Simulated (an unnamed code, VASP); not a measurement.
# SnTeS: VASP beside the unnamed code

Wanted: the spread between two codes on one cell, functional and k mesh. The cell is taken from a series of runs on this material, whose earlier steps may have relaxed, scaled, displaced or heated it; both programs get it as it stands.

Method: plane waves, with VASP 6.6.1 beside it; PBE, in the unnamed code.

## (1) The structure

The cell holds 3 atoms: 1 Sn, 1 S and 1 Te. Cell: a = 3.856 Å, b = 3.885 Å, c = 30.000 Å, α = 90.0°, β = 90.0°, γ = 119.8°. Vacuum lies along c.

## (2) the unnamed code: zone-centre phonons, PBE, pair 1

The unnamed code runs on its PAW soft_1 files.

Second derivatives magnify differences that forces hide, and they need a tight electronic threshold.

File input.yaml:

```yaml
crystal:
  lattice:
    - [3.8561403294, 0.0, 0.0]
    - [-1.9280701647, 3.3732479654, 0.0]
    - [0.0, 0.0, 30.0]
  atoms:
    - { symbol: Sn, position: [-0.00065499, -0.00130998, 0.3375754508] }
    - { symbol: S, position: [0.3328560604, 0.6657121207, 0.3851013388] }
    - { symbol: Te, position: [0.6677989297, 0.3355978593, 0.273989877] }
  periodic: [true, true, false]
kpoints:
  mp_grid: { grid: [12, 12, 1] }
hamiltonian:
  xc: pbe
  pseudopotentials: { kind: paw, paw: { folder: soft_1 } }
scf:
  occupations: { method: methfessel_paxton, width: 0.2 }
output:
  eigenvalues: true
phonons:
  method: dfpt
```

Run with:

```
$ dft run input.yaml --threads 8 --pin off --max-ram 16384MiB --backend cpu --events-out ev --progress --plain --runs-dir out
```

Numbers of over 12 decimals in the logs are rounded to 6 here.

The log of the run:

```text
zone centre: on kpoints.mp_grid the ground state, and the responses unless they are solved on pairs of k-points, stand on 43 of the mesh's 144 k-points, reduced under 2 symmetry operations, with k and −k counted as one. Each operation leaves every solved displacement unchanged or reverses it
Engine: dft, aarch64-unknown-linux-gnu
Pseudopotentials: kind: paw
Pseudopotential: Sn, paw, valence charge 14, recommended cutoff 420 eV (normal), soft_1/Sn.paw
Pseudopotential: S, paw, valence charge 6, recommended cutoff 420 eV (normal), soft_1/S.paw
Pseudopotential: Te, paw, valence charge 16, recommended cutoff 420 eV (normal), soft_1/Te.paw
Functional definition: PBE
  parameter kappa = 0.804
  parameter beta = 0.066725
  exchange = pbe_x(kappa = kappa, mu = beta*pi^2/3)
  correlation = pbe_c(beta = beta)
Crystal: 3 atoms, lattice volume = 390.232 Å³
Basis set: ecut = 420 eV, 7713 PW (Γ), exchange–correlation on 54×54×432 points (8 copies of the dense FFT grid, shifted against one another)
Bands: 22, of which v1, the nominal top of the filled ones, is band 18 counted from 1 (17 counted from 0)
Symmetry: 2 space group operations
k-points: 43 of 144 (time reversal used)
Non-local potential: Sn, projectors of the file, l = 0: 2, l = 1: 2, l = 2: 2, l = 3: 1
Non-local potential: S, projectors of the file, l = 0: 2, l = 1: 2, l = 2: 1
Non-local potential: Te, projectors of the file, l = 0: 2, l = 1: 2, l = 2: 2, l = 3: 1
PAW form: soft (Blöchl's): semilocal exchange-correlation on the pseudo side does not see the compensation charge
PAW one-centre angular grid: Sn, 590 points (default); XC on 64 Gauss nodes
PAW one-centre angular grid: S, 110 points (default); XC on 64 Gauss nodes
PAW one-centre angular grid: Te, 590 points (default); XC on 64 Gauss nodes
Initial density: superposition of atomic densities (neutral atoms: chi_scale 0, normalization atom)
Initial wavefunctions: pseudopotential atomic-orbital guess
Functional: x = pbe(κ = 0.804, μ = 0.219515), c = pbe(β = 0.066725)
SCF iter   1: F=—  HF=-13907.170737 eV  |F-HF|=—  |Δ(HF+E_count)|=         —  Δρ=1.37e-2  dr2=1.61e0  ethr=3.10e-3  ⟨swp⟩=14.5  Hψ=7856  notcnv=0
preconditioner: auto → LDOS  [metal: Δε(μ)=0.056 eV  Ē_g=8.837 eV  σ=0.200 eV  W_gap=0.23  n_scr=16 (ndim 8)  ℏωp=7.5 eV  f_vac=0.752  D(μ)=1.31/eV (n_scr^D=6)  β→1.0]
SCF iter   2: F=—  HF=-13906.931502 eV  |F-HF|=—  |Δ(HF+E_count)|=   2.39e-1  S|Δr|=    0.00e0  Δρ=7.65e-3  dr2=6.47e-1  ethr=3.10e-3  ⟨swp⟩=5.0  Hψ=2562  notcnv=0
SCF iter   3: F=—  HF=-13906.843335 eV  |F-HF|=—  |Δ(HF+E_count)|=   8.82e-2  S|Δr|=    0.00e0  Δρ=1.49e-3  dr2=2.21e-2  ethr=1.80e-3  ⟨swp⟩=3.0  Hψ=1777  notcnv=0
SCF iter   4: F=—  HF=-13906.840345 eV  |F-HF|=—  |Δ(HF+E_count)|=   2.99e-3  S|Δr|=    0.00e0  Δρ=3.30e-4  dr2=1.13e-3  ethr=6.13e-5  ⟨swp⟩=3.3  Hψ=1939  notcnv=0
SCF iter   5: F=—  HF=-13906.840393 eV  |F-HF|=—  |Δ(HF+E_count)|=   4.82e-5  S|Δr|=    0.00e0  Δρ=1.09e-4  dr2=5.25e-5  ethr=3.14e-6  ⟨swp⟩=3.3  Hψ=1900  notcnv=0
SCF iter   6: F=—  HF=-13906.840408 eV  |F-HF|=—  |Δ(HF+E_count)|=   1.49e-5  S|Δr|=    0.00e0  Δρ=3.03e-5  dr2=9.91e-6  ethr=1.46e-7  ⟨swp⟩=3.2  Hψ=2093  notcnv=0
SCF iter   7: F=—  HF=-13906.840415 eV  |F-HF|=—  |Δ(HF+E_count)|=   6.68e-6  S|Δr|=    0.00e0  Δρ=5.76e-6  dr2=1.46e-7  ethr=2.75e-8  ⟨swp⟩=2.7  Hψ=1510  notcnv=0
SCF iter   8: F=—  HF=-13906.840463 eV  |F-HF|=—  |Δ(HF+E_count)|=   4.80e-5  S|Δr|=    0.00e0  Δρ=2.13e-6  dr2=2.34e-8  ethr=4.05e-10  ⟨swp⟩=3.7  Hψ=2275  notcnv=0
SCF iter   9: F=—  HF=-13906.840463 eV  |F-HF|=—  |Δ(HF+E_count)|=   6.36e-8  S|Δr|=    0.00e0  Δρ=5.12e-7  dr2=1.45e-9  ethr=6.49e-11  ⟨swp⟩=3.3  Hψ=2232  notcnv=0
SCF iter  10: F=—  HF=-13906.840463 eV  |F-HF|=—  |Δ(HF+E_count)|=   7.46e-9  S|Δr|=    0.00e0  Δρ=1.66e-7  dr2=6.34e-11  ethr=4.02e-12  ⟨swp⟩=3.5  Hψ=2176  notcnv=0
SCF iter  11: F=-13906.840463 eV  HF=-13906.840463 eV  |F-HF|=5.62e-10  |Δ(HF+E_count)|=   3.43e-9  S|Δr|=    0.00e0  Δρ=4.38e-8  dr2=6.56e-12  ethr=1.00e-12  ⟨swp⟩=14.8  Hψ=7580  notcnv=0
SCF 1 converged in 11 iterations: F = -13906.840463 eV  dr2 = 6.56e-12
  greatest PAW one-centre occupation: 0.998 electrons in one spin orbital (limit 2), on the Te atom at site 2 (counted from 0), in its partial waves of l = 2
DFPT response loops at Γ: preconditioner auto → none (partly filled bands, converged f_vac=0.757); β = 0.50; Broyden in place of MSR1
SCF converged after 11 iterations
Stability not checked: this state was not tested for a lower state beside it, because cold or Methfessel-Paxton smearing, or corrected tetrahedra, fill the levels in a way that the test cannot read (fill_not_monotonic; see scf.lower_state_search)
Free energy (F): -13906.840463 eV
Harris-Foulkes:  -13906.840463 eV  (|F-HF|=5.62e-10)
Internal energy: -13906.839608 eV  (E = F + TS)
E sigma→0 (E₀):  -13906.840249 eV
Entropy (-TS):   -0.000855 eV (-0.285 meV/atom)
Fermi energy:    -5.170881 eV
--- Per-component energies (eV) ---
  E_band       = -855.189585
  E_kinetic    = 443.823289
  E_local      = -56327.047526  (includes V_loc(G=0)·N_el)
  E_nonlocal   = 245.315360
  E_hartree    = 27888.114866
  E_xc         = -335.359106
  E_vxc        = -262.443433  (∫ρ·V_xc dr)
  E_paw        = -9650.543341  (= ΣΔE_a)
  E_vpaw       = -731.067318  (= ΣTr[D̂ρ^β])
  E_aug_tail   = 0.000388  (compensation charges beyond the density's cutoff)
  E_ewald      = 23828.856463
  E_smearing   = -0.000855  (= −TS)
  E_closure    = 0.000000  (closes the sum)
  Σ components = -13906.840463   (vs F -13906.840463, Δ=0.00e0)
--- Band table (eV; the first three rows and the last of 43) ---
  k-point 0: bands = [... 14 lower, -7.0678, -7.0415, -4.9650, -4.8749, -4.7007, -2.2174 (-2.2174°), -1.5391, -1.4745]
  k-point 1: bands = [... 14 lower, -7.1435, -7.1368, -5.5849, -4.9608, -4.3473, -1.9524 (-1.9524°), -1.5768, -1.3235]
  k-point 2: bands = [... 14 lower, -7.3785, -7.1016, -6.5790, -5.1694, -4.0356, -2.1631, -0.9819, -0.9819]
  k-point 42: bands = [... 14 lower, -9.1603, -8.2355, -7.1642, -6.4411, -4.3965, -1.5353, -0.8578, -0.3799]
  ° read free of the cell's end (the report's vacuum.weakly_bound_levels)
--- Phonons (Γ-DFPT): 9 representative perturbations + reference, on 43 of 144 k-points (Σ response iterations 39) ---
  k mesh reduced under 2 symmetry operations, with k and −k counted as one. Each operation leaves every solved displacement unchanged or reverses it
  ASR residual: 9.219e-5 → 0.000e0 eV/Å²; symmetrization residual: 1.127e-5 eV/Å²
  ASR residual per site (eV/Å²): 9.22e-5 2.12e-5 7.95e-6
  Γ frequencies (cm⁻¹): 0.00 0.00 0.00 82.29 84.47 135.82 159.90 165.05 287.42
  non-analytic LO–TO correction: not included (Born effective charges unavailable; polar crystals: no LO–TO splitting at Γ)
```

Elapsed: 1.9 min, on 8 threads of Arm Neoverse N1, shared host; peak memory 1.8 GiB.

(Part 1 of 3 ends here.)

[Lines on the potential files, build, host, timing and source positions are cut from VASP's logs without a mark.]

[Logs are printed without paths, hosts, clocks, repeated set-up lines and the standing remarks that a program may print on its own settings, such as how far it seeks lower states.]

[Hosts, paths, dates, database ids (printed as entryN), source tags and the programs' standing remarks are cut or masked in the printed files.]

[VASP runs that did not converge can be left out without a line of their own.]
